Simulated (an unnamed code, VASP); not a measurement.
# GaCuSe2 in two plane-wave programs, part 2 of 2

Aim: how closely do two programs agree when they are given the same cell, functional and k mesh? The cell is taken from a series of runs on this material, whose earlier steps may have relaxed, scaled, displaced or heated it; both programs get it as it stands.

VASP 6.6.1 and the unnamed code.

So far: The starting structure; VASP: G0W0 gap, PBE, DFT+U.

In doubt: one-shot GW on d or f shells is unsure, so the values of those runs are not to be relied on.

## Step 3: unnamed code: G0W0 gap, PBE, DFT+U

Level of this step: the unnamed code beside VASP: G0W0 on Kohn-Sham DFT, plane waves, PBE, DFT+U (unnamed code).

The unnamed code runs on its PAW soft_1 files.

The same cell, functional and mesh now go to the unnamed code, which takes its cutoff from its data sets.

File input.yaml:

```yaml
crystal:
  lattice:
    - [-2.80955, 2.80955, 5.513]
    - [2.80955, -2.80955, 5.513]
    - [2.80955, 2.80955, -5.513]
  atoms:
    - { symbol: Ga, position: [0.5, 0.5, 0.0] }
    - { symbol: Ga, position: [0.25, 0.75, 0.5] }
    - { symbol: Cu, position: [0.0, 0.0, 0.0] }
    - { symbol: Cu, position: [0.75, 0.25, 0.5] }
    - { symbol: Se, position: [0.375, 0.37562, 0.50062] }
    - { symbol: Se, position: [0.62438, 0.125, 0.99938] }
    - { symbol: Se, position: [0.875, 0.87438, 0.49938] }
    - { symbol: Se, position: [0.12562, 0.625, 0.00062] }
kpoints:
  mp_grid: { grid: [4, 4, 4] }
hamiltonian:
  xc: pbe
  hubbard:
    projectors: ortho-atomic
    sites: [{ species: Cu, l: d, u_eff: 2.0 }]
  pseudopotentials: { kind: paw, paw: { folder: soft_1 } }
scf:
  occupations: { method: fixed }
gw:
  n_empty_bands: 726
  ecut_chi: 150.0
  qp_bands: [v2, c2]
  qp_kpoints: band_edges
  screening: { model: contour_deformation }
```

Command:

```
$ dft run input.yaml --threads 2 --pin off --max-ram 92160MiB --backend cuda --events-out ev --progress --plain --runs-dir out --devices 1 --max-vram 13GiB
```

Numbers of over 12 decimals in the logs are rounded to 6 here.

Output:

```text
GPUs: using 1 of 1 available (devices: 1).
Engine: dft, x86_64-unknown-linux-gnu
Pseudopotentials: kind: paw
Pseudopotential: Ga, paw, valence charge 13, recommended cutoff 420 eV (normal), soft_1/Ga.paw
Pseudopotential: Cu, paw, valence charge 19, recommended cutoff 420 eV (normal), soft_1/Cu.paw
Pseudopotential: Se, paw, valence charge 16, recommended cutoff 420 eV (normal), soft_1/Se.paw
Functional definition: PBE
  parameter kappa = 0.804
  parameter beta = 0.066725
  exchange = pbe_x(kappa = kappa, mu = beta*pi^2/3)
  correlation = pbe_c(beta = beta)
device memory: the entry about to start is reckoned to put 3.1 GiB on a device that reports 54.7 GiB free (of which the cap on the GPU budget leaves the run 13.0 GiB)
GPU FFT provider: cuFFT
GPU libraries: cuBLAS 13.8.2, cuFFT 12.4.0, cuSOLVER 12.3.4
Crystal: 8 atoms, lattice volume = 174.069 Å³
Basis set: ecut = 420 eV, 3451 PW (Γ)
Bands: 77, of which v1, the nominal top of the filled ones, is band 64 counted from 1 (63 counted from 0)
Symmetry: 8 space group operations
Space group: I-42d (ITA 122), of the structure as read, at distance tolerance 5.6e-5 Å
k-points: 13 of 64 (time reversal used)
Non-local potential: Ga, projectors of the file, l = 0: 2, l = 1: 2, l = 2: 3, l = 3: 1
Non-local potential: Cu, projectors of the file, l = 0: 3, l = 1: 2, l = 2: 3, l = 3: 1
Non-local potential: Se, projectors of the file, l = 0: 2, l = 1: 2, l = 2: 3, l = 3: 1
PAW form: soft (Blöchl's): semilocal exchange-correlation on the pseudo side does not see the compensation charge
PAW one-centre angular grid: Ga, 590 points (default); XC on 64 Gauss nodes
PAW one-centre angular grid: Cu, 590 points (default); XC on 64 Gauss nodes
PAW one-centre angular grid: Se, 590 points (default); XC on 64 Gauss nodes
Initial density: superposition of atomic densities (chi_scale 0.1, normalization cell, long waves of neutral atoms under a Hubbard term (reshape's long-wave potential 0.00 eV rms, cloud 2.52 Å wide))
Initial wavefunctions: pseudopotential atomic-orbital guess
GPU buffer pool allocated for 110592 grid points (all kernels)
GPU transforms: local potential and band sums: pruned to the plane-wave sphere, on 45×45×45
Functional: x = pbe(κ = 0.804, μ = 0.219515), c = pbe(β = 0.066725)
SCF iter   1: F=—  HF=-42697.466813 eV  |F-HF|=—  |Δ(HF+E_count)|=         —  Δρ=5.93e-2  dr2=4.51e0  ethr=3.10e-3  ⟨swp⟩=4.5  Hψ=2831  notcnv=0  defer=131
preconditioner: auto → Resta (q_TF=auto, 2.592 Å⁻¹)  ε∞=4.3  [insulator: Δε(μ)=0.727 eV  Ē_g=13.194 eV  n_scr=60 (ndim 8)  ℏωp=23.9 eV  f_vac=0.054  ε∞_Penn≈4.3]
SCF iter   2: F=—  HF=-42696.589564 eV  |F-HF|=—  |Δ(HF+E_count)|=   8.77e-1  Δρ=4.11e-2  dr2=1.50e0  ethr=3.10e-3  ⟨swp⟩=2.7  Hψ=1872  notcnv=0  defer=101
SCF iter   3: F=—  HF=-42696.361485 eV  |F-HF|=—  |Δ(HF+E_count)|=   2.28e-1  Δρ=2.18e-2  dr2=6.61e-1  ethr=1.17e-3  ⟨swp⟩=2.0  Hψ=2022  notcnv=0  defer=136
SCF iter   4: F=—  HF=-42696.198346 eV  |F-HF|=—  |Δ(HF+E_count)|=   1.63e-1  Δρ=8.20e-3  dr2=7.44e-2  ethr=5.17e-4  ⟨swp⟩=2.0  Hψ=1240  notcnv=0  defer=136
SCF iter   5: F=—  HF=-42696.209660 eV  |F-HF|=—  |Δ(HF+E_count)|=   1.13e-2  Δρ=3.19e-3  dr2=1.30e-2  ethr=5.81e-5  ⟨swp⟩=2.0  Hψ=1596  notcnv=0  defer=141
SCF iter   6: F=—  HF=-42696.203450 eV  |F-HF|=—  |Δ(HF+E_count)|=   6.21e-3  Δρ=1.22e-3  dr2=2.50e-3  ethr=1.02e-5  ⟨swp⟩=2.0  Hψ=1403  notcnv=0  defer=143
SCF iter   7: F=—  HF=-42696.204456 eV  |F-HF|=—  |Δ(HF+E_count)|=   1.01e-3  Δρ=5.29e-4  dr2=5.13e-4  ethr=1.95e-6  ⟨swp⟩=3.0  Hψ=1663  notcnv=0  defer=143
SCF iter   8: F=—  HF=-42696.204867 eV  |F-HF|=—  |Δ(HF+E_count)|=   4.11e-4  Δρ=4.66e-4  dr2=2.30e-4  ethr=4.01e-7  ⟨swp⟩=2.0  Hψ=1663  notcnv=0  defer=143
SCF iter   9: F=—  HF=-42696.204877 eV  |F-HF|=—  |Δ(HF+E_count)|=   1.02e-5  Δρ=1.33e-4  dr2=1.90e-5  ethr=1.80e-7  ⟨swp⟩=1.8  Hψ=1009  notcnv=0  defer=92
SCF iter  10: F=—  HF=-42696.204882 eV  |F-HF|=—  |Δ(HF+E_count)|=   5.39e-6  Δρ=8.94e-6  dr2=1.40e-7  ethr=1.48e-8  ⟨swp⟩=2.0  Hψ=1227  notcnv=0  defer=92
SCF iter  11: F=-42696.204882 eV  HF=-42696.204883 eV  |F-HF|=3.24e-8  |Δ(HF+E_count)|=   4.37e-7  Δρ=4.70e-6  dr2=2.65e-8  ethr=7.81e-11  ⟨swp⟩=9.3  Hψ=4303  notcnv=0
SCF 1 converged in 11 iterations: F = -42696.204882 eV  dr2 = 2.65e-8
  greatest PAW one-centre occupation: 1.000 electrons in one spin orbital (limit 2), on the Cu atom at site 3 (counted from 0), in its partial waves of l = 0
device memory: the entry about to start is reckoned to put 3.8 GiB (of the 3.9 GiB reckoned in all, the device holds 0.1 GiB already) on a device that reports 54.0 GiB free (of which the cap on the GPU budget leaves the run 12.9 GiB)
NSCF: frozen V_eff on 13 k-points
the band table was solved once the SCF had ended and its energy, with any forces and stress, was formed, with the checks that follow a solve (2551 applications of the Hamiltonian). They found nothing against the state; the energy, forces and stress were not computed again (output.eigenvalues in the input reference)
device memory: the entry about to start is reckoned to put 7.5 GiB on a device that reports 54.6 GiB free (of which the cap on the GPU budget leaves the run 13.0 GiB)
NSCF: frozen V_eff on 13 k-points
G₀W₀ screening: q 1/13
[... further progress lines ...]
device memory: the entry about to start is reckoned to put 1.3 GiB on a device that reports 39.2 GiB free (of which the cap on the GPU budget leaves the run 13.0 GiB)
NSCF: frozen V_eff on 1 k-points
device memory: the entry about to start is reckoned to put 1.3 GiB on a device that reports 39.5 GiB free (of which the cap on the GPU budget leaves the run 13.0 GiB)
NSCF: frozen V_eff on 1 k-points
SCF converged after 11 iterations
Free energy (F): -42696.204882 eV
Harris-Foulkes:  -42696.204883 eV  (|F-HF|=3.24e-8)
Internal energy: -42696.204882 eV  (E = F + TS)
E sigma→0 (E₀):  -42696.204882 eV
Fermi energy:    8.300717 eV
--- Per-component energies (eV) ---
  E_band       = -2665.559130
  E_kinetic    = 1190.589542
  E_local      = -25685.221422  (includes V_loc(G=0)·N_el)
  E_nonlocal   = 198.370271
  E_hartree    = 12688.126305
  E_xc         = -603.273069
  E_vxc        = -649.385155  (∫ρ·V_xc dr)
  E_hubbard    = 0.265460  (on-site DFT+U / exact-exchange correction)
  E_vhub       = -19.199773  (the Hubbard potential's part of the band-sum identity)
  E_paw        = -16148.956852  (= ΣΔE_a)
  E_vpaw       = -3076.944415  (= ΣTr[D̂ρ^β])
  E_aug_tail   = 0.000065  (compensation charges beyond the density's cutoff)
  E_ewald      = -14336.105182
  E_smearing   = -0.000000  (= −TS)
  E_closure    = 0.000000  (closes the sum)
  Σ components = -42696.204882   (vs F -42696.204882, Δ=0.00e0)
--- Band table (eV; the first three rows and the last of 13) ---
  k-point 0: bands = [... 60 lower, 6.4296, 8.1710, 8.1710, 8.3007, 8.7734, 10.4368, 10.7965, 12.5118, ... 9 higher]
  k-point 1: bands = [... 60 lower, 6.7961, 6.8417, 7.5891, 8.0010, 10.2123, 10.7448, 11.7422, 12.1252, ... 9 higher]
  k-point 2: bands = [... 60 lower, 7.3793, 7.3793, 7.7465, 7.7465, 9.7064, 9.7064, 11.8713, 11.8713, ... 9 higher]
  k-point 12: bands = [... 60 lower, 6.9365, 6.9365, 7.2797, 7.2797, 10.3791, 10.3791, 10.4854, 10.4854, ... 9 higher]
Occupation matrices written to <dir>
--- G₀W₀: contour deformation, 8 samples at zero and on the imaginary axis and 2 off it, 64 q-points, 726 empty bands' worth ---
  eigenvalues of the whole cell's RPA ε∞ on this k-mesh (on a slab, of 1 + 4πα/V) = 17.8765, 17.8765, 26.6126; static W/v taken at q = 0 is 0.049272
  gw.qp_kpoints: band_edges: 8 of 13 stored k-points solved, in 1 pass; an edge of the gap read off the rows below is read off those points alone
    valence top: of the k-points left out ik 8 came nearest to being solved in a further pass, in band 63 (counted from 1, as in the quasiparticle table): it holds the edge there only if its correction is more favourable than any solved in that band by at least 0.474 eV; those differ by 0.085 eV
    conduction bottom: of the k-points left out ik 7 came nearest to being solved in a further pass, in band 66 (counted from 1, as in the quasiparticle table): it holds the edge there only if its correction is more favourable than any solved in that band by at least 1.171 eV; those differ by 0.222 eV
    ik  band        ε_KS         Σx   Σc(E_QP)       V_xc       Z   E_QP_lin       E_QP  E_QP is
     0    63      8.1710   -28.4209     3.6071   -24.5367  0.7017     7.8856     7.8939  root
     0    64      8.3007   -28.8685     3.7145   -24.8815  0.7007     8.0202     8.0281  root
     0    65      8.7734   -11.0351    -3.6071   -14.8081  0.7476     8.9416     8.9393  root
     0    66     10.4368    -9.1416    -3.4309   -12.5425  0.7484    10.4069    10.4068  root
     1    63      7.5891   -30.4728     4.6541   -25.5954  0.6823     7.3608     7.3658  root
     1    64      8.0010   -28.5226     3.8028   -24.4367  0.6984     7.7091     7.7179  root
     1    65     10.2123   -12.2057    -3.6543   -16.0456  0.7327    10.4011    10.3979  root
     1    66     10.7448   -11.3157    -3.6681   -15.1349  0.7347    10.8979    10.8959  root
     2    63      7.7465   -29.5528     4.3301   -24.9508  0.6901     7.4667     7.4747  root
     2    64      7.7465   -29.5528     4.3301   -24.9508  0.6901     7.4667     7.4747  root
     2    65      9.7064   -11.2510    -3.6351   -15.0680  0.7413     9.8911     9.8882  root
     2    66      9.7064   -11.2510    -3.6351   -15.0680  0.7413     9.8911     9.8882  root
     3    63      7.6450   -28.8185     4.0549   -24.5014  0.6918     7.3754     7.3827  root
     3    64      8.0395   -28.9316     3.9233   -24.7389  0.6963     7.7624     7.7701  root
     3    65     10.1172   -12.7479    -3.4730   -16.3857  0.7335    10.2843    10.2820  root
     3    66     11.0767   -11.7337    -3.8139   -15.7374  0.7284    11.2699    11.2665  root
     6    63      7.7925   -29.3581     4.1413   -24.9514  0.6926     7.5197     7.5272  root
     6    64      7.8457   -29.2296     4.1240   -24.8368  0.6927     7.5690     7.5768  root
     6    65      9.8749   -11.0352    -3.7281   -14.9383  0.7401    10.0525    10.0498  root
     6    66     10.6417   -11.6753    -3.6563   -15.4972  0.7336    10.8097    10.8073  root
     9    63      7.1158   -31.5004     5.0917   -26.2163  0.6717     6.9200     6.9236  root
     9    64      7.8285   -29.0004     4.0461   -24.6851  0.6936     7.5515     7.5593  root
     9    65     10.4411   -12.4784    -3.6133   -16.2902  0.7308    10.6433    10.6396  root
     9    66     10.6609   -11.3976    -3.6606   -15.2075  0.7342    10.8121    10.8102  root
    11    63      7.3099   -30.3481     4.7044   -25.4233  0.6793     7.0847     7.0895  root
    11    64      7.3099   -30.3481     4.7044   -25.4233  0.6793     7.0847     7.0895  root
    11    65     10.4343   -11.9483    -3.7185   -15.8592  0.7327    10.6300    10.6266  root
    11    66     10.4343   -11.9483    -3.7185   -15.8592  0.7327    10.6300    10.6266  root
    12    63      7.2797   -31.0449     4.9559   -25.8572  0.6769     7.0423     7.0478  root
    12    64      7.2797   -31.0449     4.9559   -25.8572  0.6769     7.0423     7.0478  root
    12    65     10.3791   -12.9736    -3.3275   -16.4796  0.7324    10.5605    10.5576  root
    12    66     10.3791   -12.9736    -3.3275   -16.4796  0.7324    10.5605    10.5576  root
```

The job ended after 1.7 min (1 × NVIDIA H100 80GB HBM3 (shared by up to 6 runs) with 2 threads of AMD EPYC 7R13 (Zen 3), shared host; peak memory 3.3 GiB).

Reading the cycles: dr2 is the Hartree energy of the density residual (eV), the measure of convergence; HF is the Harris–Foulkes estimate of the energy, which meets the free energy F at convergence.

## Step 4: Side by side

Known differences besides the potentials themselves: U acts on the PAW sphere in VASP and on atomic orbitals in the unnamed code, so only states and trends compare; fixed occupations in the unnamed code, narrow Gaussian smearing in VASP; the data sets hold 128 valence electrons in the unnamed code (on its PAW soft_1 files) and 88 in VASP; the cutoff is 420 eV in the unnamed code and 500 eV in VASP; the unnamed code integrates over frequency by contour deformation, VASP on a grid of NOMEGA points; the unnamed code's G0W0 levels solve the quasiparticle equation, VASP's are linearised. Total energies have different zeros and are not compared.

Both answers:

```
                   quantity  unnamed  VASP  difference
  G0W0 gap on the mesh (eV)    0.91  1.24       -0.33
Kohn-Sham gap under it (eV)    0.47  0.37       +0.10
```

VASP's log warns that its frequency grid doesn't suit quasiparticle energies on this mesh.

## Step 5: Summary of results

```json
{"difference in G0W0 gap on the mesh (G0W0 gap, PBE, DFT+U)": "-0.33 eV"}
```

What this shows: The difference in G0W0 gap on the mesh is -0.33 eV (G0W0 gap, PBE, DFT+U). The data sets hold unlike numbers of valence electrons (128 in the unnamed code and 88 in VASP), so part of the differences comes from the potentials. Part of the difference in the G0W0 gap can come from VASP's linearised levels. How closely two codes agree says nothing of how well the functional describes the real material.

## Going back to the frequency grid

The run discussed here is from an earlier part, so its input isn't shown above.

The log of VASP's G0W0 run flags a fault:

```text
 -----------------------------------------------------------------------------
|                                                                             |
|           W    W    AA    RRRRR   N    N  II  N    N   GGGG   !!!           |
|           W    W   A  A   R    R  NN   N  II  NN   N  G    G  !!!           |
|           W    W  A    A  R    R  N N  N  II  N N  N  G       !!!           |
|           W WW W  AAAAAA  RRRRR   N  N N  II  N  N N  G  GGG   !            |
|           WW  WW  A    A  R   R   N   NN  II  N   NN  G    G                |
|           W    W  A    A  R    R  N    N  II  N    N   GGGG   !!!           |
|                                                                             |
|     Automatic setting of frequency mesh for GW failed. Frequency mesh       |
|     properly not suitable for determining QP energies. Consider             |
|     increasing number of kpoints.                                           |
|                                                                             |
 -----------------------------------------------------------------------------
```

NOMEGA = 64 has to cover frequencies up to 280 eV, and near 10 eV its points are 1.12 eV apart. Its first step, 1.20 eV, is too large beside a starting gap of 0.37 eV. The warning suggests more k points, but the grid itself can be refined on the same mesh. A coarse grid also brings a wide broadening, because the default CSHIFT goes as OMEGAMAX/NOMEGA, and that shifts the quasiparticle levels.

The cure is more frequencies, with the end of the grid's dense part (OMEGAMAX) set by hand. CSHIFT is fixed as well, or the broadening would change with every grid. After a fresh ground state and empty bands, the GW step runs with these changes:

```diff
-NOMEGA = 64
+NOMEGA = 384
+MAXMEM = 1400
+OMEGAMAX = 30
+CSHIFT = 0.2
```

MAXMEM only caps each rank's memory. Started by `mpirun -np 28 vasp_std`, it gives these band edges in OUTCAR:

```text
 k-point   1 :       0.0000    0.0000    0.0000
  band No.  KS-energies  QP-energies   sigma(KS)   V_xc(KS)     V^pw_x(r,r')   Z            occupation Imag(sigma)
    ...
     44       3.8673       3.6236     -21.1566     -20.8056     -25.0988       0.6942       2.0000       0.0625
     45       4.2383       4.4559     -11.0955     -11.3853      -7.6513       0.7509       0.0000      -0.0518
```

One finer run alone wouldn't show convergence, so it is part of a series:

| run | NOMEGA | OMEGAMAX (eV) | CSHIFT (eV) | spacing near 10 eV (eV) | grid warning | gap (eV) |
| --- | --- | --- | --- | --- | --- | --- |
| first run | 64 | default | default | 1.12 | yes | 1.244 |
| the same again | 64 | default | default | 1.12 | yes | 1.244 |
| test | 192 | 30 | 0.4 | 0.13 | no | 0.898 |
| test | 192 | 30 | 0.2 | 0.13 | no | 0.836 |
| rerun | 384 | 30 | 0.2 | 0.15 | no | 0.832 |
| test | 384 | 30 | 0.1 | 0.15 | no | 0.802 |

Doubling the grid from 192 to 384 points moves the gap by 4 meV, and the warning is gone. By the logs the larger grid is no finer near 10 eV, so it doesn't test the spacing there. Halving the broadening from 0.4 to 0.2 eV moves it by 62 meV, and halving it again by 31 meV. So the frequency integration is still uncertain by about 0.07 eV. Differences are taken before rounding. The first run was on 16 MPI ranks of Intel Xeon Platinum 8488C (Sapphire Rapids), shared host. The new runs used another build of VASP 6.6.1, on 28 MPI ranks of AMD EPYC (Zen 4) in a virtual machine, shared host.

The quasiparticle gap on this mesh is 0.83 eV, not 1.24 eV: the first grid put it 0.41 eV (49 %) too high. The GW correction to the starting gap is +0.46 eV in place of +0.87 eV. Any other number that rests on VASP's first quasiparticle levels is still that of the coarse grid. Convergence in the bands, the response cutoff and the k mesh is a separate matter, which this test doesn't settle.

Beside the unnamed code, whose run is unchanged:

| quantity (eV) | unnamed code | VASP, first | VASP, rerun | difference, first | difference, rerun |
| --- | --- | --- | --- | --- | --- |
| G0W0 gap | 0.91 | 1.24 | 0.83 | -0.33 | +0.08 |

The two programs' G0W0 gaps were 0.33 eV apart, and now are 0.08 eV apart. Most of the first difference came from VASP's frequency grid.

[Lines on the potential files, build, host, timing and source positions are cut from VASP's logs without a mark.]

[Logs are printed without paths, hosts, clocks, repeated set-up lines and the standing remarks that a program may print on its own settings, such as how far it seeks lower states.]

[Hosts, paths, dates, database ids (printed as entryN), source tags and the programs' standing remarks are cut or masked in the printed files.]
